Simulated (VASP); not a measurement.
# GaAs (F-43m) in VASP: notebook, part 3 of 4

VASP 6.6.1.

### 4 G0W0 quasiparticle levels, PBE

Input file POSCAR:

```
GaAs
1.0
    0.0000000000      2.8270000000      2.8270000000
    2.8270000000      0.0000000000      2.8270000000
    2.8270000000      2.8270000000      0.0000000000
Ga As
1 1
Direct
    0.0000000000      0.0000000000      0.0000000000
    0.2500000000      0.2500000000      0.2500000000
```

Input file INCAR.step1:

```
SYSTEM = GaAs
PREC = Accurate
ENCUT = 500
EDIFF = 1E-8
ISMEAR = 0
SIGMA = 0.01
LREAL = .FALSE.
LASPH = .TRUE.
NELM = 80
ALGO = Normal
LWAVE = .TRUE.
LCHARG = .FALSE.
GGA = PE
```

Input file INCAR.step2:

```
SYSTEM = GaAs
PREC = Accurate
ENCUT = 500
EDIFF = 1E-8
ISMEAR = 0
SIGMA = 0.01
LREAL = .FALSE.
LASPH = .TRUE.
NELM = 1
ALGO = Exact
LWAVE = .TRUE.
LCHARG = .FALSE.
GGA = PE
NBANDS = 869
LOPTICS = .TRUE.
ISTART = 1
```

Input file INCAR.step3:

```
SYSTEM = GaAs
PREC = Accurate
ENCUT = 500
EDIFF = 1E-8
ISMEAR = 0
SIGMA = 0.01
LREAL = .FALSE.
LASPH = .TRUE.
ALGO = EVGW0
LWAVE = .FALSE.
LCHARG = .FALSE.
GGA = PE
NELMGW = 1
NBANDS = 869
ENCUTGW = 200
NOMEGA = 48
PRECFOCK = Fast
ISTART = 1
NBANDSGW = 17
```

Input file KPOINTS:

```
Automatic mesh
0
G
  2 2 2
  0 0 0
```

Potentials or basis: VASP PAW PBE potentials, release 64 (Ga_d_GW, As_GW).

Started as:

```console
> cat potpaw_PBE.64/Ga_d_GW/POTCAR potpaw_PBE.64/As_GW/POTCAR > POTCAR
> cp INCAR.step1 INCAR
> mpirun -np 1 vasp_std > vasp.out
> cp INCAR.step2 INCAR
> mpirun -np 1 vasp_std > vasp.out
> cp INCAR.step3 INCAR
> mpirun -np 1 vasp_std > vasp.out
```

OUTCAR:

```text
SYSTEM = GaAs
   PREC = Accurate
   ENCUT = 500
   EDIFF = 1E-8
   ISMEAR = 0
   LREAL = .FALSE.
   LASPH = .TRUE.
   GGA = PE
   NELMGW = 1
   ENCUTGW = 200
   PRECFOCK = Fast
   ISTART = 1

 ion  position               nearest neighbor table
   1  0.000  0.000  0.000-   2 2.45   2 2.45   2 2.45   2 2.45
   2  0.250  0.250  0.250-   1 2.45   1 2.45   1 2.45   1 2.45

  LATTYP: Found a face centered cubic cell.
 ALAT       =     5.6540000000

  Lattice vectors:

 A1 = (   0.0000000000,   2.8270000000,   2.8270000000)
 A2 = (   2.8270000000,   0.0000000000,   2.8270000000)
 A3 = (   2.8270000000,   2.8270000000,   0.0000000000)

Analysis of symmetry for initial positions (statically):
[... 5 lines left out ...]
 face centered cubic supercell.

 Subroutine GETGRP returns: Found 24 space group operations
 (whereof 24 operations were pure point group operations)
 out of a pool of 48 trial point group operations.

The static configuration has the point symmetry T_d .

Analysis of symmetry for dynamics (positions and initial velocities):
[... 5 lines left out ...]
 face centered cubic supercell.

 Subroutine GETGRP returns: Found 24 space group operations
 (whereof 24 operations were pure point group operations)
 out of a pool of 48 trial point group operations.

The dynamic configuration has the point symmetry T_d .

 Subroutine INISYM returns: Found 24 space group operations
 (whereof 24 operations are pure point group operations),
 and found     1 'primitive' translations

----------------------------------------------------------------------------------------

                                     Primitive cell

  volume of cell :      45.1864

  direct lattice vectors                    reciprocal lattice vectors
     0.000000000  2.827000000  2.827000000    -0.176865936  0.176865936  0.176865936
     2.827000000  0.000000000  2.827000000     0.176865936 -0.176865936  0.176865936
     2.827000000  2.827000000  0.000000000     0.176865936  0.176865936 -0.176865936

  length of vectors
     3.997981741  3.997981741  3.997981741     0.306340787  0.306340787  0.306340787

  position of ions in fractional coordinates (direct lattice)
     0.000000000  0.000000000  0.000000000
     0.250000000  0.250000000  0.250000000

  ion indices of the primitive-cell ions
   primitive index   ion index
                 1           1
                 2           2

----------------------------------------------------------------------------------------

 KPOINTS: Automatic mesh

Automatic generation of k-mesh.
 Grid dimensions read from file:
 generate k-points for:    2    2    2

 Generating k-lattice:

  Cartesian coordinates                     Fractional coordinates (reciprocal lattice)
    -0.088432968  0.088432968  0.088432968     0.500000000  0.000000000  0.000000000
     0.088432968 -0.088432968  0.088432968     0.000000000  0.500000000  0.000000000
     0.088432968  0.088432968 -0.088432968     0.000000000  0.000000000  0.500000000

  Length of vectors
     0.153170393  0.153170393  0.153170393

  Shift w.r.t. Gamma in fractional coordinates (k-lattice)
     0.000000000  0.000000000  0.000000000

 Subroutine IBZKPT returns following result:
 ===========================================

 Found      3 irreducible k-points:

 Following reciprocal coordinates:
            Coordinates               Weight
  0.000000  0.000000  0.000000      1.000000
  0.500000  0.000000  0.000000      4.000000
  0.500000  0.500000  0.000000      3.000000
   k-points           NKPTS =      3   k-points in BZ     NKDIM =      8   number of bands    NBANDS=    869
   number of dos      NEDOS =    301   number of ions     NIONS =      2
   total plane-waves  NPLWV =  27000
   dimension x,y,z NGX =    30 NGY =   30 NGZ =   30
   dimension x,y,z NGXF=    60 NGYF=   60 NGZF=   60
   ions per type =               1   1
   NGX,Y,Z   is equivalent  to a cutoff of  12.47, 12.47, 12.47 a.u.
   NGXF,Y,Z  is equivalent  to a cutoff of  24.95, 24.95, 24.95 a.u.
 SYSTEM =  GaAs
   PREC   = accura    normal or accurate (medium, high low for compatibility)
   ISTART =      1    job   : 0-new  1-cont  2-samecut
   ICHARG =      0    charge: 1-file 2-atom 10-const
   ISPIN  =      1    spin polarized calculation?
   LNONCOLLINEAR =      F non collinear calculations
   LSORBIT =      F    spin-orbit coupling
   LASPH  =      T    aspherical Exc in radial PAW
   ENCUT  =  500.0 eV  36.75 Ry    6.06 a.u.   7.29  7.29  7.29*2*pi/ulx,y,z
   NELM   =     60;   NELMIN=  2; NELMDL=  0     # of ELM steps
   EDIFF  = 0.1E-07   stopping-criterion for ELM
   LREAL  =      F    real-space projection
   EDIFFG = 0.1E-06   stopping-criterion for IOM
   NSW    =      0    number of steps for IOM
   IBRION =     -1    ionic relax: 0-MD 1-quasi-New 2-CG
   NFREE  =      0    steps in history (QN), initial steepest desc. (CG)
   ISIF   =      0    stress and relaxation
   ISYM   =      3    0-nonsym 1-usesym 2-fastsym
   POTIM  = 0.5000    time-step for ionic-motion
   TEBEG  =    0.0;   TEEND  =   0.0 temperature during run
   PSTRESS=    0.0 pullay stress
   NELECT =      18.0000    total number of electrons
   NUPDOWN=      -1.0000    fix difference up-down
   EMIN   =  10.00;   EMAX   =-10.00  energy-range for DOS
   EFERMI =   0.00;   METHOD = LEGACY
   ISMEAR =     0;   SIGMA  =   0.01  broadening in eV -4-tet -1-fermi 0-gaus
   EFERMI_NEDOS =   21; number of points for ismear=-14 and -15
   IALGO  =     38    algorithm
   IMIX   =      4    mixing-type and parameters
     AMIX     =   0.40;   BMIX     =  1.00
     AMIX_MAG =   1.60;   BMIX_MAG =  1.00
  volume/ion in A,a.u.               =      22.59       152.47
  Fermi-wavevector in a.u.,A,eV,Ry     =   1.204564  2.276296 19.741704  1.450974
  Thomas-Fermi vector in A             =   2.340285
   LORBIT       =      0    0 simple, 1 ext, 2 COOP (PROOUT), +10 PAW based schemes
   GGA     = PE    functional components
   LHFCALC =     T    Hartree Fock is set to
   PRECFOCK=fast      Normal, Fast or Accurate (Low or Medium for compatibility)
   ENCUT4O =  -1.0   cutoff for four orbital integrals eV
   NKREDX  =     1    reduce k-point grid by
   NKREDY  =     1    reduce k-point grid by
   NKREDZ  =     1    reduce k-point grid by
   AEXX    =    1.0000 exact exchange contribution
   HFSCREEN=    0.0000 screening length (either q_TF or 0.3 A-1)
   HFSCREENC=   0.0000 screening length for correlation (either q_TF or 0.3 A-1)
   ENCUTFOCK=  -1.0 apply spherical cutoff to Coloumb kernel
   IVDW    =     0    specifies the selected vdW correction
   LEPSILON=     F    determine dielectric tensor
   LRPA    =     F    only Hartree local field effects (RPA)
   LRPAFORCE           =     F    calculate RPA forces
   ENCUTGW             = 200.0    cutoff for response function in eV
   ENCUTGWSOFT         = 160.0    soft cutoff for Coulomb kernel in GW response function in eV
   ENCUTLF             =  -1.0    cutoff for local field effects
   NELMGW              =     1    number of iterations in solving QP/BSE equation
   NELMHF              =     1    number of iterations in the inner HF iteration
   NKREDLFX            =     1    NKREDLFY  =   1   NKREDLFZ  =   1
 non-spin polarized calculation
 Gauss-broadening in eV      SIGMA  =   0.01
  energy-cutoff  :      500.00
  volume of cell :       45.19
 maximum number of plane-waves:      1162
 NGX is ok and might be reduce to    30
  NGX = 16; NGY = 16; NGZ = 16
   NGX = 15   NGY = 15   NGZ = 15
 maximum number of plane-waves:       302

 QP shifts <psi_nk| G(iteration)W_0 |psi_nk>: iteration 1
 for sc-GW calculations column KS-energies equals QP-energies in previous step
 and V_xc(KS)=  KS-energies - (<T + V_ion + V_H > + <T+V_H+V_ion>^1  + <V_x>^1)

 k-point   1 :       0.0000    0.0000    0.0000
  band No.  KS-energies  QP-energies   sigma(KS)   V_xc(KS)     V^pw_x(r,r')   Z            occupation Imag(sigma)

      1     -10.9831     -13.1087     -24.7519     -21.7209     -35.1174       0.7013       2.0000       0.3593
      2     -10.9831     -13.1087     -24.7519     -21.7209     -35.1174       0.7013       2.0000       0.3593
      3     -10.9831     -13.1087     -24.7519     -21.7209     -35.1174       0.7013       2.0000       0.3593
      4     -10.9140     -13.0445     -24.8467     -21.8066     -35.1690       0.7008       2.0000       0.3327
      5     -10.9140     -13.0445     -24.8467     -21.8066     -35.1690       0.7008       2.0000       0.3327
      6      -8.5475      -9.1334     -11.9573     -11.1117     -17.9481       0.6929       2.0000       1.0137
[... 9 lines left out ...]
     16      14.0974      13.9896      -9.9359      -9.7986      -4.4357       0.7851       0.0000      -0.2392
     17      15.5652      15.0838      -8.0310      -7.4368      -2.0191       0.8100       0.0000      -0.5650

 k-point   2 :       0.5000    0.0000    0.0000
  band No.  KS-energies  QP-energies   sigma(KS)   V_xc(KS)     V^pw_x(r,r')   Z            occupation Imag(sigma)

      1     -11.0478     -13.1381     -24.4009     -21.4302     -34.6806       0.7036       2.0000       0.3987
      2     -10.9653     -13.0977     -24.7803     -21.7500     -35.1435       0.7037       2.0000       0.3563
      3     -10.9653     -13.0977     -24.7803     -21.7500     -35.1435       0.7037       2.0000       0.3563
      4     -10.9092     -13.0538     -24.8630     -21.8219     -35.1936       0.7052       2.0000       0.3321
      5     -10.9092     -13.0538     -24.8630     -21.8219     -35.1936       0.7052       2.0000       0.3321
      6      -6.7417      -7.4633     -13.0610     -12.0581     -18.4536       0.7196       2.0000       0.7836
[... 9 lines left out ...]
     16      15.9055      15.7626      -9.6931      -9.5148      -3.5719       0.8020       0.0000      -0.4513
     17      16.5496      16.5161     -10.2225     -10.1797      -3.6863       0.7815       0.0000      -0.4770

 k-point   3 :       0.5000    0.5000    0.0000
  band No.  KS-energies  QP-energies   sigma(KS)   V_xc(KS)     V^pw_x(r,r')   Z            occupation Imag(sigma)

      1     -11.0780     -13.1547     -24.3582     -21.3984     -34.6397       0.7016       2.0000       0.4000
      2     -10.9385     -13.0622     -24.7626     -21.7333     -35.0647       0.7011       2.0000       0.3358
      3     -10.9356     -13.0814     -24.8639     -21.8217     -35.2430       0.7054       2.0000       0.3509
      4     -10.9356     -13.0814     -24.8639     -21.8217     -35.2430       0.7054       2.0000       0.3509
      5     -10.9016     -13.0481     -24.8712     -21.8327     -35.1994       0.7064       2.0000       0.3287
      6      -5.9534      -6.7109     -13.3111     -12.3012     -18.3976       0.7501       2.0000       0.7761
[... 9 lines left out ...]
     16      17.4167      17.2239      -9.7516      -9.5061      -3.5826       0.7852       0.0000      -0.3985
     17      17.4407      17.1847     -10.1617      -9.8461      -4.2570       0.8111       0.0000      -0.4127
```

Wall time 1.7 min (1 thread of Intel Xeon 6975P-C, shared host); peak memory 0.4 GiB.

Results:

- Band gap on the k mesh, mean-field level: 0.44 eV, direct
- Quasiparticle gap: 1.45 eV
- Least direct quasiparticle gap: 1.45 eV

Caveat: the k points lie up to 0.96 Å⁻¹ apart; screening cutoff and mesh are small and nothing is extrapolated, so the quasiparticle values aren't converged. A k mesh can miss the band edges.

[end of part 3 of 4]

A closer look at the VASP input:

The output of one of the VASP runs behind these results (GaAs, GW on PBE, 2×2×2 mesh) holds a warning:

```
Automatic setting of frequency mesh for GW failed. Frequency mesh
properly not suitable for determining QP energies. Consider
increasing number of kpoints.
```

The frequency grid, with NOMEGA = 48 and OMEGAMAX left to VASP, is too coarse for a Kohn–Sham gap of 0.44 eV. The warning speaks of k-points, but it appears when OMEGAMAX/NOMEGA is more than about half the Kohn–Sham gap, and a denser frequency grid ends it on the same k mesh.

The run was repeated with these lines in the INCAR, all else as before:

```
NOMEGA = 160
OMEGAMAX = 30
```

The warning no longer appears. A third run, with NOMEGA = 256, tests whether that is enough.

|  | first run | second run | third run |
| --- | --- | --- | --- |
| quasiparticle gap (eV) | 1.45 | 1.39 | 1.52 |

The gap is not yet settled: the two finer grids differ by 0.13 eV. VASP's default broadening (CSHIFT) shrinks with the grid's spacing, so finer grids also sharpen the poles, and the three values, 1.39 to 1.52 eV, show the uncertainty from this source. The k mesh, the bands and the response cutoff are unchanged, so this says nothing about their convergence.

All runs used VASP 6.6.1, the later ones in a build with local bug fixes that don't change this comparison. The second took 88 s on one core of an Intel Xeon 6975P-C, on a shared host.
